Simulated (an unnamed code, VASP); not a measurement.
# Cross-check of ZrSe2 between VASP and the unnamed code, part 2 of 2

Wanted: the spread between two codes on one cell, functional and k mesh. The cell is taken from a series of runs on this material, whose earlier steps may have relaxed, scaled, displaced or heated it; both programs get it as it stands.

VASP 6.6.1 and the unnamed code.

So far: Set-up; VASP: zone-centre phonons, LDA.

## 3. The unnamed code: zone-centre phonons, LDA

Level of this step: the unnamed code beside VASP: Kohn-Sham DFT, plane waves, LDA (unnamed code).

The unnamed code runs on its PAW soft_1 files.

The same cell, functional (in two slightly different forms) and mesh now go to the unnamed code, which takes its cutoff from its data sets.

File input.yaml:

```yaml
crystal:
  lattice:
    - [3.5408176983, 0.0, 0.0]
    - [-1.7704088492, 3.1290184457, 0.0]
    - [0.0, 0.0, 30.46]
  atoms:
    - { symbol: Zr, position: [0.3349755984, 0.6699511968, 0.3282994091] }
    - { symbol: Se, position: [0.6658455341, 0.3316910683, 0.38355065] }
    - { symbol: Se, position: [0.6658455341, 0.3316910683, 0.2730481682] }
  periodic: [true, true, false]
kpoints:
  mp_grid: { grid: [9, 9, 1] }
hamiltonian:
  xc: lda
  pseudopotentials: { kind: paw, paw: { folder: soft_1 }, xc_functional: pbe }
scf:
  occupations: { method: fixed }
output:
  eigenvalues: true
phonons:
  method: dfpt
```

On the command line:

```console
> dft run input.yaml --threads 4 --pin off --max-ram 16384MiB --backend cpu --events-out ev --progress --plain --runs-dir out
```

Numbers of over 12 decimals in the logs are rounded to 6 here.

The program printed:

```text
Warning: crystal.symmetry: narrowed to the stabiliser of the run's FFT grids — unitary ops 4 → 2. A phonons.method: dfpt run fills in the rows of the dynamical matrix that it does not solve by its symmetry operations, which is exact only for operations that map its FFT grids onto themselves: filled in by any other, the frequencies could depend on the order in which like atoms are typed, or, by more than the grids' own error, on where the crystal sits among the grids' points. Excluded: 2 operations. The run can therefore solve more perturbations, solve them on more k-points, or both, and cost more. [rest of the remark cut]
Engine: dft, aarch64-unknown-linux-gnu
Pseudopotentials: kind: paw
Pseudopotential: Zr, paw, valence charge 12, recommended cutoff 420 eV (normal), soft_1/Zr.paw
Pseudopotential: Se, paw, valence charge 16, recommended cutoff 420 eV (normal), soft_1/Se.paw
Functional definition: SPW92
  exchange = slater_x
  correlation = pw_c
Crystal: 3 atoms, lattice volume = 337.475 Å³
Basis set: ecut = 420 eV, 6479 PW (Γ), exchange–correlation on 60×60×432 points (8 copies of the dense FFT grid, shifted against one another)
Bands: 27, of which v1, the nominal top of the filled ones, is band 22 counted from 1 (21 counted from 0)
Symmetry: 4 space group operations
k-points: 25 of 81 (irreducible under 2 space group operations, time reversal used)
Non-local potential: Zr, projectors of the file, l = 0: 3, l = 1: 2, l = 2: 2, l = 3: 1
Non-local potential: Se, projectors of the file, l = 0: 2, l = 1: 2, l = 2: 3, l = 3: 1
PAW form: soft (Blöchl's): semilocal exchange-correlation on the pseudo side does not see the compensation charge
PAW frozen core: Zr, regenerated for the run's functional, and the local potential with it (the file was generated under x = pbe(κ = 0.804, μ = 0.219515), c = pbe(β = 0.066725))
PAW frozen core: Se, regenerated for the run's functional, and the local potential with it (the file was generated under x = pbe(κ = 0.804, μ = 0.219515), c = pbe(β = 0.066725))
PAW one-centre angular grid: Zr, 590 points (default); XC on 64 Gauss nodes
PAW one-centre angular grid: Se, 590 points (default); XC on 64 Gauss nodes
Initial density: superposition of atomic densities (neutral atoms: chi_scale 0, normalization atom)
Initial wavefunctions: pseudopotential atomic-orbital guess
Functional: x = slater, c = lda
SCF iter   1: F=—  HF=-14848.023229 eV  |F-HF|=—  |Δ(HF+E_count)|=         —  Δρ=1.76e-2  dr2=1.62e0  ethr=3.10e-3  ⟨swp⟩=7.2  Hψ=3069  notcnv=0  defer=66
preconditioner: auto → Resta (q_TF=auto, 1.943 Å⁻¹)  ε∞=1.9  [insulator: Δε(μ)=0.960 eV  Ē_g=8.393 eV  n_scr=18 (ndim 8)  ℏωp=8.1 eV  f_vac=0.760  ε∞_Penn≈1.9  vacuum switching on, ρ_ref=5.1e-3 e/Å³]
SCF iter   2: F=—  HF=-14847.512512 eV  |F-HF|=—  |Δ(HF+E_count)|=   5.11e-1  Δρ=7.17e-3  dr2=2.42e-1  ethr=3.10e-3  ⟨swp⟩=3.2  Hψ=1372  notcnv=0  defer=59
SCF iter   3: F=—  HF=-14847.483003 eV  |F-HF|=—  |Δ(HF+E_count)|=   2.95e-2  Δρ=4.56e-3  dr2=2.05e-1  ethr=5.51e-4  ⟨swp⟩=4.2  Hψ=1326  notcnv=0  defer=75
SCF iter   4: F=—  HF=-14847.450767 eV  |F-HF|=—  |Δ(HF+E_count)|=   3.22e-2  Δρ=1.66e-3  dr2=9.55e-3  ethr=4.65e-4  ⟨swp⟩=3.1  Hψ=930  notcnv=0  defer=74
SCF iter   5: F=—  HF=-14847.449991 eV  |F-HF|=—  |Δ(HF+E_count)|=   7.76e-4  Δρ=3.95e-4  dr2=3.58e-4  ethr=2.17e-5  ⟨swp⟩=3.6  Hψ=1372  notcnv=0  defer=75
SCF iter   6: F=—  HF=-14847.450047 eV  |F-HF|=—  |Δ(HF+E_count)|=   5.59e-5  Δρ=7.71e-5  dr2=2.29e-5  ethr=8.13e-7  ⟨swp⟩=3.6  Hψ=1545  notcnv=0  defer=75
SCF iter   7: F=—  HF=-14847.450050 eV  |F-HF|=—  |Δ(HF+E_count)|=   3.27e-6  Δρ=3.06e-5  dr2=3.23e-6  ethr=5.19e-8  ⟨swp⟩=3.4  Hψ=1397  notcnv=0  defer=75
SCF iter   8: F=—  HF=-14847.450040 eV  |F-HF|=—  |Δ(HF+E_count)|=   1.06e-5  Δρ=4.48e-6  dr2=8.36e-8  ethr=7.34e-9  ⟨swp⟩=3.1  Hψ=1427  notcnv=0  defer=74
SCF iter   9: F=—  HF=-14847.450040 eV  |F-HF|=—  |Δ(HF+E_count)|=   1.84e-7  Δρ=1.07e-6  dr2=5.77e-9  ethr=1.90e-10  ⟨swp⟩=3.8  Hψ=1369  notcnv=0  defer=74
SCF iter  10: F=—  HF=-14847.450040 eV  |F-HF|=—  |Δ(HF+E_count)|=   2.57e-8  Δρ=3.76e-7  dr2=9.82e-10  ethr=1.31e-11  ⟨swp⟩=3.3  Hψ=1346  notcnv=0  defer=74
SCF iter  11: F=—  HF=-14847.450040 eV  |F-HF|=—  |Δ(HF+E_count)|=   1.95e-9  Δρ=1.13e-7  dr2=1.06e-10  ethr=2.23e-12  ⟨swp⟩=3.1  Hψ=1338  notcnv=0  defer=74
SCF iter  12: F=-14847.450040 eV  HF=-14847.450040 eV  |F-HF|=8.73e-11  |Δ(HF+E_count)|=  5.40e-10  Δρ=6.50e-8  dr2=6.13e-11  ethr=1.00e-12  ⟨swp⟩=24.5  Hψ=6234  notcnv=0
SCF 1 converged in 12 iterations: F = -14847.450040 eV  dr2 = 6.13e-11
  greatest PAW one-centre occupation: 1.000 electrons in one spin orbital (limit 2), on the Se atom at site 2 (counted from 0), in its partial waves of l = 2
DFPT response loops at Γ: preconditioner auto → none (the input reference at scf.mixing.eps_inf says where Resta's filter doesn't serve); β = 0.50; Broyden in place of MSR1
SCF converged after 12 iterations
Free energy (F): -14847.450040 eV
Harris-Foulkes:  -14847.450040 eV  (|F-HF|=8.73e-11)
Internal energy: -14847.450040 eV  (E = F + TS)
E sigma→0 (E₀):  -14847.450040 eV
Fermi energy:    -6.448419 eV
--- Per-component energies (eV) ---
  E_band       = -1536.878038
  E_kinetic    = 541.867868
  E_local      = -98755.141908  (includes V_loc(G=0)·N_el)
  E_nonlocal   = -623.096496
  E_hartree    = 49075.416292
  E_xc         = -324.530382
  E_vxc        = -365.444837  (∫ρ·V_xc dr)
  E_paw        = -6950.351693  (= ΣΔE_a)
  E_vpaw       = -485.895167  (= ΣTr[D̂ρ^β])
  E_aug_tail   = -0.000782  (compensation charges beyond the density's cutoff)
  E_ewald      = 42183.581940
  E_core_change = 4.805120  (= ΣΔE_core)
  E_smearing   = -0.000000  (= −TS)
  E_closure    = -0.000000  (closes the sum)
  Σ components = -14847.450040   (vs F -14847.450040, Δ=0.00e0)
--- Band table (eV; the first three rows and the last of 25) ---
  k-point 0: bands = [... 18 lower, -7.4895, -7.0486, -6.6746, -6.5026, -4.5899, -2.6406, -2.6124, -2.5989, ... 1 higher]
  k-point 1: bands = [... 18 lower, -7.5185, -7.3707, -6.7371, -6.5535, -4.7779, -2.9126, -2.7589, -2.5409, ... 1 higher]
  k-point 2: bands = [... 18 lower, -8.2874, -7.2160, -7.0747, -6.7154, -5.3596, -2.9347, -2.7250, -2.5736, ... 1 higher]
  k-point 24: bands = [... 18 lower, -9.0141, -8.2218, -7.7253, -6.7510, -5.5699, -2.8942, -2.2113, -2.1893, ... 1 higher]
--- Phonons (Γ-DFPT): 9 representative perturbations + reference, on 25 of 81 k-points (Σ response iterations 43) ---
  ASR residual: 9.572e-5 → 0.000e0 eV/Å²; symmetrization residual: 1.984e-5 eV/Å²
  The last average, over the group as it would stand without the narrowing to the FFT grids, took up to 8.184e-6 eV/Å² of the zone centre's force constants
  ASR residual per site (eV/Å²): 9.20e-5 9.51e-5 9.57e-5
  Γ frequencies (cm⁻¹): 0.00 0.00 0.00 64.97 73.97 184.03 195.82 218.58 265.30
  non-analytic LO–TO correction: not included (Born effective charges unavailable; polar crystals: no LO–TO splitting at Γ)
```

The job ended after 80 s (4 threads of Arm Neoverse V1, shared host; peak memory 1.2 GiB).

Reading the cycles: dr2 is the Hartree energy of the density residual (eV), the measure of convergence; HF is the Harris–Foulkes estimate of the energy, which meets the free energy F at convergence.

## 4. Differences

Known differences besides the potentials themselves: the two LDA forms differ slightly; fixed occupations in the unnamed code, narrow Gaussian smearing in VASP; the unnamed code cuts the interaction across the vacuum, VASP repeats the sheet with a dipole correction (LDIPOL); the data sets hold 44 valence electrons in the unnamed code (on its PAW soft_1 files) and 24 in VASP; the cutoff is 420 eV in the unnamed code and 500 eV in VASP; VASP's log shows a relativistic correction to its local exchange, the unnamed code's none. Total energies have different zeros and are not compared.

Compared:

| quantity | unnamed code | VASP | difference |
| --- | --- | --- | --- |
| frequency 1 of the sorted lists (cm⁻¹) | 0.0 | -165.1 | +165.1 |

That frequency is where the two lists differ most. Here are all the zone-centre modes by rising frequency (cm⁻¹; imaginary ones negative). Three are rigid translations and should lie at zero:

| program | modes |
| --- | --- |
| unnamed code | 0.0, 0.0, 0.0, 65.0, 74.0, 184.0, 195.8, 218.6, 265.3 |
| VASP | -165.1, -0.1, 0.0, 65.6, 74.9, 185.2, 197.3, 219.5, 362.4 |

Not compared: the zone-centre modes one by one (VASP has an acoustic mode far from zero). Where the cell holds vacuum, a pressure given here is an average over it and none of the material.

## 5. Results

```
difference in frequency 1 of the sorted lists (zone-centre phonons, LDA) : 165 cm⁻¹
```

In words: The difference in frequency 1 of the sorted lists is 165 cm⁻¹ (zone-centre phonons, LDA). The data sets hold unlike numbers of valence electrons (44 in the unnamed code and 24 in VASP), so part of the differences may come from the potentials. What causes the difference of the zone-centre phonons, LDA pair stays open here. Such differences can come from data sets, numerical settings and the points named under the comparisons, not from the functional's error against experiment.

## A fault in the set-up: the dipole correction in a response run

The run discussed here is shown in an earlier part, not in this one.

The input of VASP's phonon run of ZrSe2 at LDA combines linear response (IBRION = 8) with the dipole correction (LDIPOL). VASP doesn't warn of that, but in this version the combination can spoil the modes that move atoms along the normal. The modes show it: a free slab can be moved in any direction at no cost, so three of them must be zero, yet only two lie within 10 cm⁻¹ of zero.

The rerun leaves the dipole correction out. Changes to INCAR:

```diff
-LDIPOL = .TRUE.
-IDIPOL = 3
-DIPOL = 0.5 0.5 0.328
-LVHAR = .TRUE.
-KPAR = 2
+KPAR = 8
```

KPAR shares the k points among the ranks. The runs of the test:

| run | LDIPOL |
| --- | --- |
| first run | on |
| rerun | off |
| finite displacements | on |

The modes in cm⁻¹, with imaginary ones negative and each column sorted, so that a row need not be the same vibration throughout:

| no. | first run | rerun | finite displacements | unnamed code, unchanged |
| --- | --- | --- | --- | --- |
| 1 | -165.1 | -0.1 | 0.0 | 0.0 |
| 2 | -0.1 | 0.0 | 0.0 | 0.0 |
| 3 | 0.0 | 0.0 | 0.0 | 0.0 |
| 4 | 65.6 | 65.6 | 65.7 | 65.0 |
| 5 | 74.9 | 74.9 | 74.8 | 74.0 |
| 6 | 185.2 | 185.3 | 185.3 | 184.0 |
| 7 | 197.3 | 197.1 | 197.1 | 195.8 |
| 8 | 219.5 | 219.4 | 219.4 | 218.6 |
| 9 | 362.4 | 265.5 | 266.1 | 265.3 |

Finite displacements (IBRION = 6) are an independent check, and do work with the dipole correction. Row by row, the rerun and that check differ by at most 0.6 cm⁻¹. The first run was on 2 MPI ranks of Intel Xeon Platinum 8375C at 2.90GHz (Ice Lake), shared host. The new runs used another build of VASP 6.6.1, on 8 MPI ranks of AMD EPYC (Zen 4) in a virtual machine, shared host.

Row by row, the first run and the rerun differ most at no. 1 (-165.1 against -0.1 cm⁻¹) and no. 9 (362.4 against 265.5 cm⁻¹). Row by row, the rerun and the unnamed code differ by at most 1.3 cm⁻¹. These values supersede the first ones. Other numbers and conclusions above still rest on the first settings, and may be off too.

[Lines on the potential files, build, host, timing and source positions are cut from VASP's logs without a mark.]

[Logs are printed without paths, hosts, clocks, repeated set-up lines and the standing remarks that a program may print on its own settings, such as how far it seeks lower states.]

[Hosts, paths, dates, database ids (printed as entryN), source tags and the programs' standing remarks are cut or masked in the printed files.]

[VASP runs that did not converge can be left out without a line of their own.]
